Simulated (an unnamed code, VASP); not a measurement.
## Ti (Titanium): VASP beside the unnamed code

Wanted: the spread between two codes on one cell, functional and k mesh. The cell is taken from a series of runs on this material, whose earlier steps may have relaxed, scaled, displaced or heated it; both programs get it as it stands.

Main program and level: unnamed code; plane waves, with VASP 6.6.1 beside it; LDA.

**1. Starting point**

It takes space group Im-3m (No. 229, cubic). The conventional cell has a = 3.502 Å, b = 3.502 Å, c = 3.502 Å, α = 90.00°, β = 90.00°, γ = 90.00°. Nearest to Ti lie 8 Ti at 3.03 Å.

**2. VASP: elastic constants, LDA, pair 1**

Elastic constants are differences of stresses under small strains, so they test the stress and the mesh.

Lines of VASP's logs that name or quote its potential files are left out.

INCAR

```
SYSTEM = Ti
PREC = Accurate
ENCUT = 500
EDIFF = 1E-08
NELM = 120
ISMEAR = 0
SIGMA = 0.1
LREAL = .FALSE.
ALGO = Normal
GGA = CA
NBANDS = 12
LASPH = .TRUE.
LORBIT = 11
LWAVE = .FALSE.
LCHARG = .FALSE.
ISIF = 3
IBRION = 6
NFREE = 2
POTIM = 0.015
NSW = 1
GGA_COMPAT = .FALSE.
```

POSCAR

```
Ti
1.0
   -1.7510170290      1.7510170290      1.7510170290
    1.7510170290     -1.7510170290      1.7510170290
    1.7510170290      1.7510170290     -1.7510170290
Ti
1
Direct
    0.0000000000      0.0000000000      0.0000000000
```

KPOINTS

```
Automatic mesh
0
Gamma
1 1 1
0 0 0
```

PAW data sets: Ti_sv (LDA family, release 64).

Launch:

```console
$ mpirun -np 2 vasp_std
```

Numbers of over 12 decimals in the logs are rounded to 6 here.

Output:

```text
[banner, memory and clock lines left out]
running    2 mpi-ranks, on    1 nodes
 distrk:  each k-point on    2 cores,    1 groups
 distr:  one band on    1 cores,    2 groups

 POSCAR found type information on POSCAR Ti
 POSCAR found :  1 types and       1 ions
 LDA part: xc-table for (Slater(with rela. corr.)+CA(PZ))
 , standard interpolation
 POSCAR, INCAR and KPOINTS ok, starting setup
 FFT: planning ... GRIDC
 FFT: planning ... GRID_SOFT
 FFT: planning ... GRID
 WAVECAR not read
 entering main loop
       N       E                     dE             d eps       ncg     rms          rms(c)
DAV:   1     0.109169588303E+03    0.10917E+03   -0.68523E+03    24   0.113E+03
DAV:   2    -0.674455244653E+01   -0.11591E+03   -0.11426E+03    24   0.296E+02
DAV:   3    -0.121367770638E+02   -0.53922E+01   -0.53387E+01    36   0.735E+01
[... 10 lines left out ...]
DAV:  14    -0.118808077290E+02   -0.13006E-09   -0.46390E-07    24   0.605E-03    0.348E-03
DAV:  15    -0.118808076809E+02    0.48087E-07   -0.91665E-08    24   0.355E-03    0.144E-03
DAV:  16    -0.118808076742E+02    0.67214E-08   -0.32701E-08    20   0.191E-03
   1 F= -.11880808E+02 E0= -.11803677E+02  d E =-.154262E+00
[...]
2 F= -.11871642E+02 E0= -.11794818E+02  d E =-.153649E+00
[...]
11 F= -.11888873E+02 E0= -.11812307E+02  d E =-.153132E+00
[...]
12 F= -.11888873E+02 E0= -.11812306E+02  d E =-.153134E+00
[...]
13 F= -.11888873E+02 E0= -.11812304E+02  d E =-.153137E+00
[...]
14 F= -.11880806E+02 E0= -.11803675E+02  d E =-.154262E+00
 Finite differences progress:
  Degree of freedom:   7/  7
  Displacement:        1/  2
  Total:              13/ 14
 bond charge predicted
       N       E                     dE             d eps       ncg     rms          rms(c)
DAV:   1    -0.118805405632E+02    0.26528E-03   -0.53031E+00    36   0.501E+01    0.861E-01
DAV:   2    -0.118841115367E+02   -0.35710E-02   -0.96206E-02    24   0.330E+00    0.523E-01
DAV:   3    -0.118807492798E+02    0.33623E-02   -0.72909E-03    44   0.193E+00    0.360E-02
DAV:   4    -0.118808053558E+02   -0.56076E-04   -0.65811E-04    24   0.247E-01    0.148E-02
DAV:   5    -0.118808059359E+02   -0.58012E-06   -0.17280E-05    24   0.466E-02    0.271E-03
DAV:   6    -0.118808058598E+02    0.76151E-07   -0.17914E-06    24   0.172E-02    0.178E-03
DAV:   7    -0.118808058462E+02    0.13598E-07   -0.18877E-07    24   0.614E-03    0.673E-04
DAV:   8    -0.118808058454E+02    0.78398E-09   -0.53186E-09    16   0.914E-04
  15 F= -.11880806E+02 E0= -.11803675E+02  d E =-.154262E+00
 Finite differences progress:
  Degree of freedom:   7/  7
  Displacement:        2/  2
  Total:              14/ 14
```

Parts of OUTCAR (step 2):

```text
ion  position               nearest neighbor table
   1  0.000  0.000  0.000-

  LATTYP: Found a body centered cubic cell.
 ALAT       =     3.5020340580

 Subroutine GETGRP returns: Found 48 space group operations
 (whereof 48 operations were pure point group operations)

The static configuration has the point symmetry O_h .

 Found      1 irreducible k-points:

   k-points           NKPTS =      1   k-points in BZ     NKDIM =      1   number of bands    NBANDS=     12

   dimension x,y,z NGX =    24 NGY =   24 NGZ =   24
   dimension x,y,z NGXF=    48 NGYF=   48 NGZF=   48

   ENCUT  =  500.0 eV  36.75 Ry    6.06 a.u.   5.53  5.53  5.53*2*pi/ulx,y,z

   NELECT =      12.0000    total number of electrons

 k-points in reciprocal lattice and weights: Automatic mesh
   0.00000000  0.00000000  0.00000000       1.000

 average (electrostatic) potential at core
       1 -74.6295

 E-fermi :   6.7848

 k-point     1 :       0.0000    0.0000    0.0000
  band No.  band energies     occupation
    ...
      4     -26.4423      2.00000
      5       0.0345      2.00000
      6       6.8152      0.66675
      7       6.8152      0.66674
      8       6.8152      0.66651
      9       8.1577      0.00000
     10       8.1577      0.00000
     11      21.6950      0.00000
     12      21.6950      0.00000

  Total       -0.5997173     -0.5997173     -0.5997173     -0.0000000      0.0000000      0.0000000
  in kB      -44.7430968    -44.7430968    -44.7430968     -0.0000000      0.0000000      0.0000000
  external PRESSURE =     -44.7430968 kB  Pullay stress =       0.0000000 kB

  energy-cutoff  :      500.00
  volume of cell :       21.47
      direct lattice vectors                 reciprocal lattice vectors
    -1.751017029  1.751017029  1.751017029     0.000000000  0.285548337  0.285548337
     1.751017029 -1.751017029  1.751017029     0.285548337  0.000000000  0.285548337
     1.751017029  1.751017029 -1.751017029     0.285548337  0.285548337  0.000000000

 POSITION                                       TOTAL-FORCE (eV/Angst)
 -----------------------------------------------------------------------------------
     -0.01500      0.00000      0.00000         0.000000      0.000000      0.000000
 -----------------------------------------------------------------------------------
    total drift:                               -0.000321      0.000000      0.000000

  FREE ENERGIE OF THE ION-ELECTRON SYSTEM (eV)
  ---------------------------------------------------
  free  energy   TOTEN  =       -11.8808058454 eV

  energy  without entropy=      -11.7265435274  energy(sigma->0) =      -11.80367469

  SYMMETRIZED ELASTIC MODULI (kBar)
 Direction    XX          YY          ZZ          XY          YZ          ZX
 --------------------------------------------------------------------------------
 XX         -42.0920   1919.2699   1919.2699      0.0000     -0.0000     -0.0000
 YY        1919.2699    -42.0920   1919.2699      0.0000     -0.0000      0.0000
 ZZ        1919.2699   1919.2699    -42.0920     -0.0000     -0.0000     -0.0000
 XY           0.0000      0.0000     -0.0000  -5360.0735      0.0000     -0.0000
 YZ          -0.0000     -0.0000     -0.0000      0.0000  -5360.0735      0.0000
 ZX          -0.0000      0.0000     -0.0000     -0.0000      0.0000  -5360.0735
 --------------------------------------------------------------------------------

 Eigenvectors and eigenvalues of the dynamical matrix
 ----------------------------------------------------

   1 f  =    0.000000 THz     0.000000 2PiTHz    0.000000 cm-1     0.000000 meV
             X         Y         Z           dx          dy          dz
      0.000000  0.000000  0.000000    -0.793249    0.608897    0.000000

   2 f  =    0.000000 THz     0.000000 2PiTHz    0.000000 cm-1     0.000000 meV
             X         Y         Z           dx          dy          dz
      0.000000  0.000000  0.000000     0.000000    0.000000    1.000000

   3 f  =    0.000000 THz     0.000000 2PiTHz    0.000000 cm-1     0.000000 meV
             X         Y         Z           dx          dy          dz
      0.000000  0.000000  0.000000     0.608897    0.793249    0.000000

 ELASTIC MODULI CONTR FROM IONIC RELAXATION (kBar)
 Direction    XX          YY          ZZ          XY          YZ          ZX
 --------------------------------------------------------------------------------
 XX           0.0000      0.0000      0.0000      0.0000      0.0000      0.0000
 YY           0.0000      0.0000      0.0000      0.0000      0.0000      0.0000
 ZZ           0.0000      0.0000      0.0000      0.0000      0.0000      0.0000
 XY           0.0000      0.0000      0.0000      0.0000      0.0000      0.0000
 YZ           0.0000      0.0000      0.0000      0.0000      0.0000      0.0000
 ZX           0.0000      0.0000      0.0000      0.0000      0.0000      0.0000
 --------------------------------------------------------------------------------

 TOTAL ELASTIC MODULI (kBar)
 Direction    XX          YY          ZZ          XY          YZ          ZX
 --------------------------------------------------------------------------------
 XX         -42.0920   1919.2699   1919.2699      0.0000     -0.0000     -0.0000
 YY        1919.2699    -42.0920   1919.2699      0.0000     -0.0000      0.0000
 ZZ        1919.2699   1919.2699    -42.0920     -0.0000     -0.0000     -0.0000
 XY           0.0000      0.0000     -0.0000  -5360.0735      0.0000     -0.0000
 YZ          -0.0000     -0.0000     -0.0000      0.0000  -5360.0735      0.0000
 ZX          -0.0000      0.0000     -0.0000     -0.0000      0.0000  -5360.0735
 --------------------------------------------------------------------------------

 total charge
# of ion       s       p       d       tot
------------------------------------------
    1        2.531   5.944   1.689  10.164
```

The last energy, forces, stress and levels in OUTCAR belong to the last displaced cell, not to the cell of POSCAR. The k-mesh is coarse for a metal.

Levels, forces or a CONTCAR printed for this step are those of its last displaced cell, not of the structure at rest.

**3. The unnamed code: elastic constants, LDA, pair 1**

The unnamed code runs on its default PAW (the set named soft_2) files.

The same cell, functional (in two slightly different forms), mesh and smearing now go to the unnamed code, which takes its cutoff from its data sets.

input.yaml

```yaml
crystal:
  lattice:
    - [-1.751017029, 1.751017029, 1.751017029]
    - [1.751017029, -1.751017029, 1.751017029]
    - [1.751017029, 1.751017029, -1.751017029]
  atoms:
    - { symbol: Ti, position: [0.0, 0.0, 0.0] }
kpoints:
  mp_grid: { grid: [1, 1, 1] }
hamiltonian:
  xc: lda
scf:
  occupations: { method: gaussian, width: 0.1 }
output:
  forces: true
  stress: true
  eigenvalues: true
elastic:
  mode: relaxed_ion
  stencil: two_point
```

Launch:

```console
$ dft run input.yaml --threads 2 --pin off --max-ram 5120MiB --backend cpu --events-out ev --progress --plain --runs-dir out
```

Output:

```text
Engine: dft, x86_64-unknown-linux-gnu
Pseudopotentials: kind: paw
Pseudopotential: Ti, paw, valence charge 12, recommended cutoff 420 eV (normal), Ti.paw
Functional definition: SPW92
  exchange = slater_x
  correlation = pw_c
Crystal: 1 atoms, lattice volume = 21.475 Å³
Basis set: ecut = 420 eV, 429 PW (Γ)
Bands: 10, of which v1, the nominal top of the filled ones, is band 6 counted from 1 (5 counted from 0)
Symmetry: 48 space group operations
Space group: Im-3m (ITA 229), of the structure as read, at distance tolerance 2.8e-5 Å
k-points: 1
Non-local potential: Ti, projectors of the file, l = 0: 3, l = 1: 2, l = 2: 3, l = 3: 1
PAW form: soft (Blöchl's): semilocal exchange-correlation on the pseudo side does not see the compensation charge
PAW frozen core: Ti, regenerated for the run's functional, and the local potential with it (the file was generated under x = pbe(κ = 0.804, μ = 0.219515), c = pbe(β = 0.066725))
PAW one-centre angular grid: Ti, 590 points (default); XC on 64 Gauss nodes
Initial density: superposition of atomic densities (neutral atoms: chi_scale 0, normalization atom), corrected by the library's trained network
Initial wavefunctions: pseudopotential atomic-orbital guess
Functional: x = slater, c = lda
SCF iter   1: F=—  HF=-2453.552997 eV  |F-HF|=—  |Δ(HF+E_count)|=         —  Δρ=5.62e-2  dr2=2.70e-1  ethr=1.77e-3  ⟨swp⟩=4.0  Hψ=54  notcnv=0
preconditioner: auto → none  [insulator: Δε(μ)=6.115 eV  Ē_g=6.659 eV  σ=0.100 eV  W_gap=0.67  n_scr=0 (ndim 8)  ℏωp=16.0 eV  f_vac=0.000  D(μ)=30.85/eV (n_scr^D=1504)  ε∞_Penn≈6.8]
SCF iter   2: F=—  HF=-2453.497105 eV  |F-HF|=—  |Δ(HF+E_count)|=   5.59e-2  Δρ=2.60e-2  dr2=4.87e-2  ethr=1.77e-3  ⟨swp⟩=2.0  Hψ=23  notcnv=0
SCF iter   3: F=—  HF=-2453.492376 eV  |F-HF|=—  |Δ(HF+E_count)|=   4.73e-3  Δρ=4.75e-3  dr2=2.22e-3  ethr=4.06e-4  ⟨swp⟩=2.0  Hψ=12  notcnv=0
SCF iter   4: F=—  HF=-2453.491624 eV  |F-HF|=—  |Δ(HF+E_count)|=   7.52e-4  Δρ=1.83e-4  dr2=2.99e-6  ethr=1.85e-5  ⟨swp⟩=3.0  Hψ=20  notcnv=0
SCF iter   5: F=—  HF=-2453.491603 eV  |F-HF|=—  |Δ(HF+E_count)|=   2.05e-5  Δρ=1.72e-5  dr2=3.25e-8  ethr=2.49e-8  ⟨swp⟩=3.0  Hψ=18  notcnv=0
SCF iter   6: F=—  HF=-2453.491629 eV  |F-HF|=—  |Δ(HF+E_count)|=   2.52e-5  Δρ=1.66e-6  dr2=1.34e-10  ethr=2.71e-10  ⟨swp⟩=2.0  Hψ=18  notcnv=0
SCF iter   7: F=—  HF=-2453.491629 eV  |F-HF|=—  |Δ(HF+E_count)|=  5.23e-11  Δρ=7.60e-8  dr2=6.18e-13  ethr=1.12e-12  ⟨swp⟩=1.0  Hψ=10  notcnv=0
SCF iter   8: F=-2453.491629 eV  HF=-2453.491629 eV  |F-HF|=4.55e-13  |Δ(HF+E_count)|=  4.55e-13  Δρ=3.93e-9  dr2=1.42e-15  ethr=1.00e-12  ⟨swp⟩=3.0  Hψ=30  notcnv=0
SCF 1 converged in 8 iterations: F = -2453.491629 eV  dr2 = 1.42e-15
  greatest PAW one-centre occupation: 1.000 electrons in one spin orbital (limit 2), on the Ti atom at site 0 (counted from 0), in its partial waves of l = 0
Crystal: 1 atoms, lattice volume = 21.432 Å³
Symmetry: 16 space group operations
Initial density: handed on by an earlier stage of this run
Initial wavefunctions: those handed on with the density
iter 1 solved again at ethr=2.72e-5 eV; its pass at ethr=3.10e-3 eV (dr2=3.26e-3 eV) is discarded
SCF iter   1: F=—  HF=-2453.491929 eV  |F-HF|=—  |Δ(HF+E_count)|=         —  Δρ=6.51e-3  dr2=3.20e-3  ethr=2.72e-5  ⟨swp⟩=1.0  Hψ=62  notcnv=0
preconditioner: auto → none  [insulator: Δε(μ)=6.565 eV  Ē_g=7.116 eV  σ=0.100 eV  W_gap=0.63  n_scr=0 (ndim 8)  ℏωp=16.0 eV  f_vac=0.000  D(μ)=30.77/eV (n_scr^D=1504)  ε∞_Penn≈6.1]
[...]
SCF 2 converged in 9 iterations: F = -2453.491633 eV  dr2 = 3.73e-15
Crystal: 1 atoms, lattice volume = 21.518 Å³
[...]
preconditioner: auto → none  [insulator: Δε(μ)=6.556 eV  Ē_g=7.098 eV  σ=0.100 eV  W_gap=0.66  n_scr=0 (ndim 8)  ℏωp=16.0 eV  f_vac=0.000  D(μ)=30.85/eV (n_scr^D=1504)  ε∞_Penn≈6.1]
[...]
SCF 3 converged in 6 iterations: F = -2453.491627 eV  dr2 = 7.36e-14
Symmetry: 8 space group operations
[...]
preconditioner: auto → none  [insulator: Δε(μ)=6.556 eV  Ē_g=7.107 eV  σ=0.100 eV  W_gap=0.62  n_scr=0 (ndim 8)  ℏωp=16.0 eV  f_vac=0.000  D(μ)=30.72/eV (n_scr^D=1504)  ε∞_Penn≈6.1]
[...]
SCF iter  10: F=-2453.491777 eV  HF=-2453.491777 eV  |F-HF|=0.00e0  |Δ(HF+E_count)|=  9.09e-13  Δρ=1.13e-8  dr2=1.44e-14  ethr=1.00e-12  ⟨swp⟩=3.0  Hψ=30  notcnv=0
SCF 4 converged in 10 iterations: F = -2453.491777 eV  dr2 = 1.44e-14
iter 1 solved again at ethr=1.37e-8 eV; its pass at ethr=3.10e-3 eV (dr2=1.64e-6 eV) is discarded
SCF iter   1: F=—  HF=-2453.491777 eV  |F-HF|=—  |Δ(HF+E_count)|=         —  Δρ=1.50e-4  dr2=1.64e-6  ethr=1.37e-8  ⟨swp⟩=1.0  Hψ=61  notcnv=0
preconditioner: auto → none  [insulator: Δε(μ)=6.563 eV  Ē_g=7.107 eV  σ=0.100 eV  W_gap=0.66  n_scr=0 (ndim 8)  ℏωp=16.0 eV  f_vac=0.000  D(μ)=30.85/eV (n_scr^D=1504)  ε∞_Penn≈6.1]
[... 5 lines left out ...]
SCF iter   7: F=—  HF=-2453.491777 eV  |F-HF|=—  |Δ(HF+E_count)|=  9.09e-13  Δρ=3.93e-8  dr2=1.17e-13  ethr=3.64e-14 (applied; sched 1.00e-12)  ⟨swp⟩=3.0  Hψ=16  notcnv=0
SCF iter   8: F=-2453.491777 eV  HF=-2453.491777 eV  |F-HF|=4.55e-13  |Δ(HF+E_count)|=    0.00e0  Δρ=1.36e-8  dr2=1.57e-14  ethr=1.00e-12  ⟨swp⟩=3.0  Hψ=30  notcnv=0
SCF 5 converged in 8 iterations: F = -2453.491777 eV  dr2 = 1.57e-14
SCF converged after 8 iterations
Free energy (F): -2453.491629 eV
Harris-Foulkes:  -2453.491629 eV  (|F-HF|=4.55e-13)
Internal energy: -2453.337366 eV  (E = F + TS)
E sigma→0 (E₀):  -2453.414497 eV
Entropy (-TS):   -0.154262 eV (-154.262 meV/atom)
Fermi energy:    10.994554 eV
--- Per-component energies (eV) ---
  E_band       = -194.078356
  E_kinetic    = 265.791114
  E_local      = -941.446969  (includes V_loc(G=0)·N_el)
  E_nonlocal   = 14.624431
  E_hartree    = 380.085784
  E_xc         = -95.051953
  E_vxc        = -119.493412  (∫ρ·V_xc dr)
  E_paw        = -1000.273573  (= ΣΔE_a)
  E_vpaw       = -173.725187  (= ΣTr[D̂ρ^β])
  E_aug_tail   = 0.000098  (compensation charges beyond the density's cutoff)
  E_ewald      = -1077.392248
  E_core_change = 0.325950  (= ΣΔE_core)
  E_smearing   = -0.154262  (= −TS)
  E_closure    = -0.000000  (closes the sum)
  Σ components = -2453.491629   (vs F -2453.491629, Δ=0.00e0)
--- Forces (eV/Å), atoms counted from 1 ---
  atom   1  Ti     0.00000000    -0.00000000    -0.00000000
  max |Σ_I F_I| component: 2.61e-28 eV/Å
--- Stress (GPa, compression-positive) ---
        0.002614       0.000000      -0.000000
        0.000000       0.002614       0.000000
       -0.000000       0.000000       0.002614
  P = ⅓ Tr σ = 0.0026 GPa (0.026 kbar)
--- Band table (eV) ---
  k-point 0: bands = ["-45.8519", "-22.2243", "-22.2243", "-22.2243", "4.4605", "11.0250", "11.0250", "11.0250", "12.3822", "12.3822"]
--- Elastic constants: 2 strain directions × 2 members + reference (group order 48) ---
  dense FFT box of the reference and of every strained cell: 24×24×24
  strains applied: 11, 23; error gains: componentwise 1.00 (the most a stress slope's error grows in a printed constant), spectral 1.73 (1 for all six strains in a standard setting)
  C = ∂σ_k/∂η_j (tension-positive GPa; Voigt order 11 22 33 23 13 12):
        -5.295    214.659    214.659     -0.000      0.000      0.000
       214.659     -5.295    214.659     -0.000      0.000     -0.000
       214.659    214.659     -5.295     -0.000     -0.000      0.000
         0.000      0.000      0.000   -554.430      0.000      0.000
        -0.000     -0.000     -0.000      0.000   -554.430      0.000
         0.000     -0.000      0.000     -0.000      0.000   -554.430
  reference stress σ⁰ (GPa):     -0.003     -0.003     -0.003     -0.000      0.000     -0.000
  C* (energy form; C + prestress term) asymmetry max|C*_kj − C*_jk| = 1.355e-20 GPa — a small one proves nothing (zero by symmetry where the batch's group is 432, −43m or m−3m); a large one is finite-difference/SCF noise where every solve meets its electron count
  moduli (Voigt/Reuss/Hill, GPa): K = 141.34/141.34/141.34   G = -376.65/-211.89/-294.27   E = -2885.01   ν = 3.902
  mechanically stable: NO (min eigenvalue of sym C = -554.43 GPa)
  strain η (Voigt 11):  stress-route row diagonal C_11 = -5.29 GPa, energy-path curvature d²(F+E_count+ΔE)/dδ²/Ω₀ = -4.22 GPa
         δ    σ_11 (GPa)             F (eV)   n_scf  n_hpsi   n_pw
    -2.000e-3       0.0138       -2453.4916330       9     215    429   relax 0 steps, max|allowed force component| 0.00e0 eV/Å
     2.000e-3      -0.0074       -2453.4916268       6     156    429   relax 0 steps, max|allowed force component| 0.00e0 eV/Å
  strain η (Voigt 23):  stress-route row diagonal C_44 = -554.43 GPa, energy-path curvature d²(F+E_count+ΔE)/dδ²/Ω₀ = -554.11 GPa
         δ    σ_23 (GPa)             F (eV)   n_scf  n_hpsi   n_pw
    -2.000e-3       1.1089       -2453.4917772      10     197    429   relax 0 steps, max|allowed force component| 0.00e0 eV/Å
     2.000e-3      -1.1089       -2453.4917772       8     173    429   relax 0 steps, max|allowed force component| 0.00e0 eV/Å
```

Wall time 1.1 s (2 threads of Intel Xeon at 2.30GHz, shared host); peak memory 0.32 GiB.

**Correction: too coarse a k mesh for elastic constants**

The elastic constants of VASP's elastic run in step 2 come from the Γ point alone. They are small differences of stresses, which magnify any error of sampling. Where there is no gap, a strain also moves states across the Fermi level, and with few k points each crossing weighs heavily, so the shear constants above all can be far off. VASP doesn't warn of that. The tensor has a negative eigenvalue, which would make the crystal mechanically unstable.

Below, "first run" is VASP's elastic run in step 2. The reruns have denser meshes. The cell needs mending first: a single point on a 20×20×20 mesh shows a stress of up to 21.4 GPa on it. It is relaxed there (ISIF = 3; 2 runs), which takes its volume from 21.47 to 15.82 Å³ an atom, and the series runs on that cell. The relaxation frees the cell's shape and the atoms too, within their symmetry. So the new constants are those of the relaxed structure (space group No. 229), which lies 0.473 eV an atom below the first run's on that mesh, and needn't be the material's lowest. Changes from the first run's INCAR to the rerun's:

```diff
+KPAR = 16
```

The rerun's KPOINTS:

```
Automatic mesh
0
Gamma
30 30 30
0 0 0
```

KPAR sets how the ranks divide the work, and VASP may round the number of bands up to suit it. The runs side by side:

| run | k mesh | volume (Å³/atom) | C11 (GPa) | C12 (GPa) | C44 (GPa) |
| --- | --- | --- | --- | --- | --- |
| first run | 1×1×1 | 21.47 | -4.2 | 191.9 | -536.0 |
| the same again | 1×1×1 | 21.47 | -4.0 | 191.8 | -535.6 |
| test | 16×16×16 | 15.82 | 120.1 | 122.8 | 42.0 |
| test | 20×20×20 | 15.82 | 110.0 | 125.8 | 36.0 |
| test | 24×24×24 | 15.82 | 112.9 | 124.2 | 35.1 |
| rerun | 30×30×30 | 15.82 | 111.9 | 124.8 | 35.2 |

The last three rows agree within 2.9 GPa, so the tabulated values have converged to about that. The first run was on 2 MPI ranks of Intel Xeon Platinum 8375C at 2.90GHz (Ice Lake), shared host. The later ones used another build of VASP 6.6.1, on AMD EPYC (Zen 3 and Zen 4) in virtual machines on shared hosts.

C11 goes from -4.2 to 111.9 GPa, C12 goes from 191.9 to 124.8 GPa (-35.0 %) and C44 goes from -536.0 to 35.2 GPa. The rerun's tensor still isn't that of a stable crystal. That is right for static body-centred cubic titanium, which only lattice vibrations make stable, at high temperature. The first constants and cell are no properties of Ti. The unnamed code's run of that pair had the same setting and wasn't repeated, so the pair only shows how the two programs differ on such a set-up. The constants that this study has on 8×8×8 are from a coarser mesh than the series needed too, and shouldn't be taken as converged.

[end of part 1 of 2]

[Lines on the potential files, build, host, timing and source positions are cut from VASP's logs without a mark.]

[Logs are printed without paths, hosts, clocks, repeated set-up lines and the standing remarks that a program may print on its own settings, such as how far it seeks lower states.]

[Hosts, paths, dates, database ids (printed as entryN), source tags and the programs' standing remarks are cut or masked in the printed files.]

[VASP runs that did not converge can be left out without a line of their own.]
